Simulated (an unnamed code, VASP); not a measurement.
# BAs in two plane-wave programs, part 2 of 2

Aim: how closely do two programs agree when they are given the same cell, functional and k mesh? The structure shown comes from an earlier unnamed-code run, which isn't shown and may have moved the atoms alone.

VASP 6.6.1 and the unnamed code.

So far: Starting point; the unnamed code: elastic constants, PBE.

## 3. VASP: elastic constants, PBE

Level of this step: PBE; plane waves and PAW (B, As) (VASP).

The same cell, functional and mesh now go to VASP, with its own data sets.

Lines of VASP's logs that name or quote its potential files are left out.

INCAR reads:

```
SYSTEM = BAs
PREC = Accurate
ENCUT = 500
EDIFF = 1E-08
NELM = 120
ISMEAR = 0
SIGMA = 0.01
LREAL = .FALSE.
ALGO = Normal
GGA = PE
NBANDS = 10
LORBIT = 11
LWAVE = .FALSE.
LCHARG = .FALSE.
ISIF = 3
IBRION = 6
NFREE = 2
POTIM = 0.015
NSW = 1
LASPH = .TRUE.
GGA_COMPAT = .FALSE.
EFERMI = MIDGAP
```

POSCAR reads:

```
BAs
1.0
    0.0000000000      2.3885000000      2.3885000000
    2.3885000000      0.0000000000      2.3885000000
    2.3885000000      2.3885000000      0.0000000000
B As
1 1
Direct
    0.0000000000      0.0000000000      0.0000000000
    0.2500000000      0.2500000000      0.2500000000
```

KPOINTS reads:

```
Automatic mesh
0
Gamma
10 10 10
0 0 0
```

PAW data sets: B and As (PBE family, release 64).

The run is started by

```bash
> mpirun -np 1 vasp_std
```

Some long numbers in the logs are rounded to 6 decimals here.

The log of the run:

```text
[banner, memory and clock lines left out]
running    1 mpi-ranks, on    1 nodes
 distrk:  each k-point on    1 cores,    1 groups
 distr:  one band on    1 cores,    1 groups

 POSCAR found type information on POSCAR B As
 POSCAR found :  2 types and       2 ions
 LDA part: xc-table for (Slater+PW92), standard interpolation
 POSCAR, INCAR and KPOINTS ok, starting setup
 FFT: planning ... GRIDC
 FFT: planning ... GRID_SOFT
 FFT: planning ... GRID
 WAVECAR not read
 entering main loop
       N       E                     dE             d eps       ncg     rms          rms(c)
DAV:   1     0.133003991903E+02    0.13300E+02   -0.38739E+03   940   0.695E+02
DAV:   2    -0.113640568790E+02   -0.24664E+02   -0.23203E+02  1324   0.106E+02
DAV:   3    -0.120433973723E+02   -0.67934E+00   -0.67794E+00  1120   0.176E+01
DAV:   4    -0.120453822672E+02   -0.19849E-02   -0.19847E-02  1140   0.101E+00
DAV:   5    -0.120453853633E+02   -0.30960E-05   -0.30960E-05  1122   0.381E-02    0.493E+00
DAV:   6    -0.114720767046E+02    0.57331E+00   -0.16444E+00  1014   0.562E+00    0.241E+00
DAV:   7    -0.114124644118E+02    0.59612E-01   -0.19640E-01  1136   0.233E+00    0.979E-01
DAV:   8    -0.114056515466E+02    0.68129E-02   -0.20967E-02  1042   0.873E-01    0.102E-01
DAV:   9    -0.114059611540E+02   -0.30961E-03   -0.72756E-04  1066   0.170E-01    0.586E-02
DAV:  10    -0.114061249516E+02   -0.16380E-03   -0.22037E-04  1038   0.957E-02    0.133E-02
DAV:  11    -0.114061303330E+02   -0.53814E-05   -0.57268E-06  1178   0.173E-02    0.114E-02
DAV:  12    -0.114061303044E+02    0.28602E-07   -0.27540E-06  1022   0.969E-03    0.339E-03
DAV:  13    -0.114061303567E+02   -0.52317E-07   -0.85627E-08  1136   0.202E-03    0.110E-03
DAV:  14    -0.114061304703E+02   -0.11357E-06   -0.14816E-08  1006   0.852E-04    0.106E-04
DAV:  15    -0.114061304759E+02   -0.56002E-08   -0.35291E-10   590   0.149E-04
   1 F= -.11406130E+02 E0= -.11406130E+02  d E =0.000000E+00
[... from here on, the cycles between the ionic steps are left out ...]
   2 F= -.11409519E+02 E0= -.11409519E+02  d E =0.000000E+00
   3 F= -.11391899E+02 E0= -.11391899E+02  d E =0.000000E+00
   8 F= -.11402847E+02 E0= -.11402847E+02  d E =0.000000E+00
   9 F= -.11402847E+02 E0= -.11402847E+02  d E =0.000000E+00
  10 F= -.11402847E+02 E0= -.11402847E+02  d E =0.000000E+00
  11 F= -.11402847E+02 E0= -.11402847E+02  d E =0.000000E+00
  12 F= -.11402847E+02 E0= -.11402847E+02  d E =0.000000E+00
  13 F= -.11402847E+02 E0= -.11402847E+02  d E =0.000000E+00
  14 F= -.11404238E+02 E0= -.11404238E+02  d E =0.000000E+00
  15 F= -.11404238E+02 E0= -.11404238E+02  d E =0.000000E+00
  16 F= -.11404238E+02 E0= -.11404238E+02  d E =0.000000E+00
 Finite differences progress:
  Degree of freedom:   8/  8
  Displacement:        1/  2
  Total:              15/ 16
 bond charge predicted
       N       E                     dE             d eps       ncg     rms          rms(c)
DAV:   1    -0.114038143155E+02    0.42353E-03   -0.25579E-01  3540   0.273E+00    0.149E-01
DAV:   2    -0.114042586182E+02   -0.44430E-03   -0.53519E-03  3936   0.522E-01    0.829E-02
DAV:   3    -0.114042363713E+02    0.22247E-04   -0.63108E-05  4032   0.561E-02    0.137E-02
DAV:   4    -0.114042376168E+02   -0.12455E-05   -0.31529E-06  4116   0.123E-02    0.369E-03
DAV:   5    -0.114042378461E+02   -0.22934E-06   -0.22854E-07  3906   0.354E-03    0.323E-04
DAV:   6    -0.114042378518E+02   -0.56293E-08   -0.85034E-09  3076   0.651E-04
  17 F= -.11404238E+02 E0= -.11404238E+02  d E =0.000000E+00
 Finite differences progress:
  Degree of freedom:   8/  8
  Displacement:        2/  2
  Total:              16/ 16
```

OUTCAR, selected parts (step 3):

```text
ion  position               nearest neighbor table
   1  0.000  0.000  0.000-   2 2.07   2 2.07   2 2.07   2 2.07
   2  0.250  0.250  0.250-   1 2.07   1 2.07   1 2.07   1 2.07

  LATTYP: Found a face centered cubic cell.
 ALAT       =     4.7770000000

 Subroutine GETGRP returns: Found 24 space group operations
 (whereof 24 operations were pure point group operations)

The static configuration has the point symmetry T_d .

 Found     47 irreducible k-points:

   k-points           NKPTS =     47   k-points in BZ     NKDIM =     47   number of bands    NBANDS=     10

   dimension x,y,z NGX =    28 NGY =   28 NGZ =   28
   dimension x,y,z NGXF=    56 NGYF=   56 NGZF=   56

   ENCUT  =  500.0 eV  36.75 Ry    6.06 a.u.   6.16  6.16  6.16*2*pi/ulx,y,z

   NELECT =       8.0000    total number of electrons

 k-points in reciprocal lattice and weights: Automatic mesh
   0.00000000  0.00000000  0.00000000       0.001
   0.10000000  0.00000000  0.00000000       0.008
   0.20000000  0.00000000  0.00000000       0.008
   0.30000000  0.00000000  0.00000000       0.008
   0.40000000  0.00000000  0.00000000       0.008
   0.50000000  0.00000000  0.00000000       0.004
   0.10000000  0.10000000  0.00000000       0.006
   0.20000000  0.10000000  0.00000000       0.024
   0.30000000  0.10000000  0.00000000       0.024
[...]
-0.30000000  0.40000000  0.20000000       0.024
  -0.30000000  0.50000000  0.20000000       0.012

 average (electrostatic) potential at core
       1 -26.7855       2 -48.7685

 E-fermi :   6.7658

 k-point     1 :       0.0000    0.0000    0.0000
  band No.  band energies     occupation
      1      -9.2753      2.00000
      2       6.0204      2.00000
      3       6.1273      2.00000
      4       6.2320      2.00000
      5       9.3211      0.00000
      6       9.4014      0.00000
      7       9.4847      0.00000
      8      10.8128      0.00000
      9      15.7087      0.00000
    ...

 k-point     2 :       0.1000    0.0000    0.0000
  band No.  band energies     occupation
      1      -9.1109      2.00000
      2       4.6829      2.00000
      3       5.7904      2.00000
      4       5.9156      2.00000
      5       9.5721      0.00000
      6       9.7306      0.00000
      7       9.8417      0.00000
      8      11.6859      0.00000
      9      16.3529      0.00000
    ...

 k-point     3 :       0.2000    0.0000    0.0000
  band No.  band energies     occupation
      1      -8.6259      2.00000
      2       2.3328      2.00000
      3       5.2108      2.00000
      4       5.3248      2.00000
      5       9.3520      0.00000
      6      10.4563      0.00000
      7      10.5781      0.00000
      8      13.3065      0.00000
      9      17.2646      0.00000
    ...

  Total        0.5845235      0.5880855      0.5880855      0.0000000      0.1148707      0.0000000
  in kB       34.3642467     34.5736569     34.5736569      0.0000000      6.7532680      0.0000000
  external PRESSURE =      34.5038535 kB  Pullay stress =       0.0000000 kB

  energy-cutoff  :      500.00
  volume of cell :       27.25
      direct lattice vectors                 reciprocal lattice vectors
     0.000000000  2.388500000  2.388500000    -0.209336404  0.209336404  0.209336404
     2.388500000  0.000000000  2.388500000     0.209336404 -0.209336404  0.209336404
     2.388500000  2.388500000  0.000000000     0.209336404  0.209336404 -0.209336404

 POSITION                                       TOTAL-FORCE (eV/Angst)
 -----------------------------------------------------------------------------------
      0.00000      0.00000      0.00000        -0.252335      0.000000      0.000000
      1.17925      1.19425      1.19425         0.252335     -0.000000     -0.000000
 -----------------------------------------------------------------------------------
    total drift:                               -0.000011     -0.000000     -0.000000

  FREE ENERGIE OF THE ION-ELECTRON SYSTEM (eV)
  ---------------------------------------------------
  free  energy   TOTEN  =       -11.4042378518 eV

  energy  without entropy=      -11.4042378518  energy(sigma->0) =      -11.40423785

  SYMMETRIZED ELASTIC MODULI (kBar)
 Direction    XX          YY          ZZ          XY          YZ          ZX
 --------------------------------------------------------------------------------
 XX        2798.0129    738.3841    738.3841      0.0000      0.0000      0.0000
 YY         738.3841   2798.0129    738.3841     -0.0000      0.0000      0.0000
 ZZ         738.3841    738.3841   2798.0129      0.0000      0.0000      0.0000
 XY           0.0000     -0.0000      0.0000   1716.3107      0.0000     -0.0000
 YZ           0.0000      0.0000      0.0000      0.0000   1716.3107      0.0000
 ZX           0.0000      0.0000      0.0000     -0.0000      0.0000   1716.3107
 --------------------------------------------------------------------------------

 Eigenvectors and eigenvalues of the dynamical matrix
 ----------------------------------------------------

   1 f  =   20.860388 THz   131.069682 2PiTHz  695.827636 cm-1    86.271593 meV
             X         Y         Z           dx          dy          dz
      0.000000  0.000000  0.000000     0.000000    0.934826    0.000000
      1.194250  1.194250  1.194250     0.000000   -0.355107    0.000000

   2 f  =   20.860388 THz   131.069682 2PiTHz  695.827636 cm-1    86.271593 meV
             X         Y         Z           dx          dy          dz
      0.000000  0.000000  0.000000     0.934826    0.000000    0.000000
      1.194250  1.194250  1.194250    -0.355107    0.000000    0.000000

   3 f  =   20.860388 THz   131.069682 2PiTHz  695.827636 cm-1    86.271593 meV
             X         Y         Z           dx          dy          dz
      0.000000  0.000000  0.000000     0.000000    0.000000    0.934826
      1.194250  1.194250  1.194250     0.000000    0.000000   -0.355107

   4 f/i=    0.000010 THz     0.000062 2PiTHz    0.000328 cm-1     0.000041 meV
             X         Y         Z           dx          dy          dz
      0.000000  0.000000  0.000000    -0.355107    0.000000    0.000000
      1.194250  1.194250  1.194250    -0.934826    0.000000    0.000000

   5 f/i=    0.000010 THz     0.000062 2PiTHz    0.000328 cm-1     0.000041 meV
             X         Y         Z           dx          dy          dz
      0.000000  0.000000  0.000000     0.000000    0.000000   -0.355107
      1.194250  1.194250  1.194250     0.000000    0.000000   -0.934826

   6 f/i=    0.000010 THz     0.000062 2PiTHz    0.000328 cm-1     0.000041 meV
             X         Y         Z           dx          dy          dz
      0.000000  0.000000  0.000000     0.000000   -0.355107    0.000000
      1.194250  1.194250  1.194250     0.000000   -0.934826    0.000000

 ELASTIC MODULI CONTR FROM IONIC RELAXATION (kBar)
 Direction    XX          YY          ZZ          XY          YZ          ZX
 --------------------------------------------------------------------------------
 XX          -0.0000     -0.0000     -0.0000     -0.0000      0.0000     -0.0000
 YY          -0.0000     -0.0000     -0.0000     -0.0000     -0.0000      0.0000
 ZZ          -0.0000     -0.0000     -0.0000      0.0000     -0.0000     -0.0000
 XY          -0.0000     -0.0000      0.0000   -204.8045      0.0000      0.0000
 YZ           0.0000     -0.0000     -0.0000      0.0000   -204.8045      0.0000
 ZX          -0.0000      0.0000     -0.0000      0.0000      0.0000   -204.8045
 --------------------------------------------------------------------------------

 TOTAL ELASTIC MODULI (kBar)
 Direction    XX          YY          ZZ          XY          YZ          ZX
 --------------------------------------------------------------------------------
 XX        2798.0129    738.3841    738.3841     -0.0000      0.0000     -0.0000
 YY         738.3841   2798.0129    738.3841     -0.0000     -0.0000      0.0000
 ZZ         738.3841    738.3841   2798.0129      0.0000     -0.0000     -0.0000
 XY          -0.0000     -0.0000      0.0000   1511.5062      0.0000     -0.0000
 YZ           0.0000     -0.0000     -0.0000      0.0000   1511.5062      0.0000
 ZX          -0.0000      0.0000     -0.0000     -0.0000      0.0000   1511.5062
 --------------------------------------------------------------------------------

 total charge
# of ion       s       p       d       tot
------------------------------------------
    1        0.660   1.180   0.000   1.840
    2        1.173   1.662   0.088   2.923
--------------------------------------------------
tot          1.833   2.842   0.088   4.764

[... 3 further parts left out ...]
```

CONTCAR:

```
BAs
   1.00000000000000
     0.0000000000000000    2.3885000000000001    2.3885000000000001
     2.3885000000000001    0.0000000000000000    2.3885000000000001
     2.3885000000000001    2.3885000000000001    0.0000000000000000
  B               As
     1     1
Direct
     0.0000000000000000    0.0000000000000000    0.0000000000000000
     0.2531400460540087    0.2468599539459912    0.2468599539459913
```

The last energy, forces, stress and levels in OUTCAR belong to the last displaced cell, not to the cell of POSCAR.

Levels, forces or a CONTCAR printed for this step are those of its last displaced cell, not of the structure at rest.

## 4. Differences

Known differences besides the potentials themselves: fixed occupations in the unnamed code, narrow Gaussian smearing in VASP; the data sets hold 18 valence electrons in the unnamed code (on its PAW soft_1 files) and 8 in VASP; the cutoff is 420 eV in the unnamed code and 500 eV in VASP; VASP takes each elastic constant from one size of strain, the unnamed code from those that its log lists. Total energies have different zeros and are not compared.

Both answers:

```
 quantity  unnamed  VASP  difference
C11 (GPa)   280.8  279.8     +0.37 %
C22 (GPa)   280.8  279.8     +0.37 %
C33 (GPa)   280.8  279.8     +0.37 %
C12 (GPa)    73.7   73.8     -0.23 %
C13 (GPa)    73.7   73.8     -0.23 %
C23 (GPa)    73.7   73.8     -0.23 %
C44 (GPa)   150.8  151.2     -0.20 %
C55 (GPa)   150.8  151.2     -0.20 %
C66 (GPa)   150.8  151.2     -0.20 %
```

## 5. Outcome

```json
{
  "difference in C11 (elastic constants, PBE)": "0.37 %"
}
```

What this shows: The difference in C11 is 0.37 % (elastic constants, PBE), within the 5 % picked in this series as the mark of a large difference. The data sets hold unlike numbers of valence electrons (18 in the unnamed code and 8 in VASP), so part of the differences comes from the potentials. How closely two codes agree says nothing of how well the functional describes the real material.

## Correction: elastic constants of a cell under stress

The cell of VASP's elastic run in step 3 isn't at equilibrium: it stands at a pressure of 3.4 GPa. IBRION = 6 differentiates the stress times the volume, which gives the slope of stress against strain only at zero stress. Otherwise the constants that change the volume, C11 to C33, come out too low in a compressed cell and too high in a stretched one, each by about the size of the stress along its axis, and VASP doesn't warn of it.

The slopes can be measured directly. The cell is stretched and compressed by 1 % along x, y and z, the atoms are relaxed in each of the six cells, and the stresses are differenced. Six more cells at 0.5 % test the step. Changes to INCAR:

```diff
-ISIF = 3
+ISIF = 2
-IBRION = 6
+IBRION = 2
-NFREE = 2
-POTIM = 0.015
-NSW = 1
+NSW = 40
+KPAR = 2
+EDIFFG = -0.002
```

KPAR shares the k points among the ranks. The first run was on 1 MPI rank of Intel Xeon Platinum 8488C (Sapphire Rapids), shared host. The new runs used another build of VASP 6.6.1, on 2 MPI ranks of AMD EPYC (Zen 4) in a virtual machine, shared host. In GPa, with Cij and Cji averaged:

| constant | first run | from ±1 % | from ±0.5 % | unnamed code |
| --- | --- | --- | --- | --- |
| C11 | 279.8 | 283.4 | 283.4 | 280.8 |
| C12 | 73.8 | 77.3 | 77.3 | 73.7 |
| mean of the nine (Voigt bulk modulus) | 142.5 | 146.0 | 146.0 | 142.7 |

Halving the strain moves no constant by more than 0.1 GPa. On average the direct constants lie 3.5 GPa above the first ones, close to the 3.4 GPa expected from the pressure. The unnamed code's mean less VASP's goes from +0.2 to -3.3 GPa. The shear constants weren't repeated. Relaxing the cell to zero stress before an elastic run avoids the question.

[Lines on the potential files, build, host, timing and source positions are cut from VASP's logs without a mark.]

[Logs are printed without paths, hosts, clocks, repeated set-up lines and the standing remarks that a program may print on its own settings, such as how far it seeks lower states.]

[Hosts, paths, dates, database ids (printed as entryN), source tags and the programs' standing remarks are cut or masked in the printed files.]
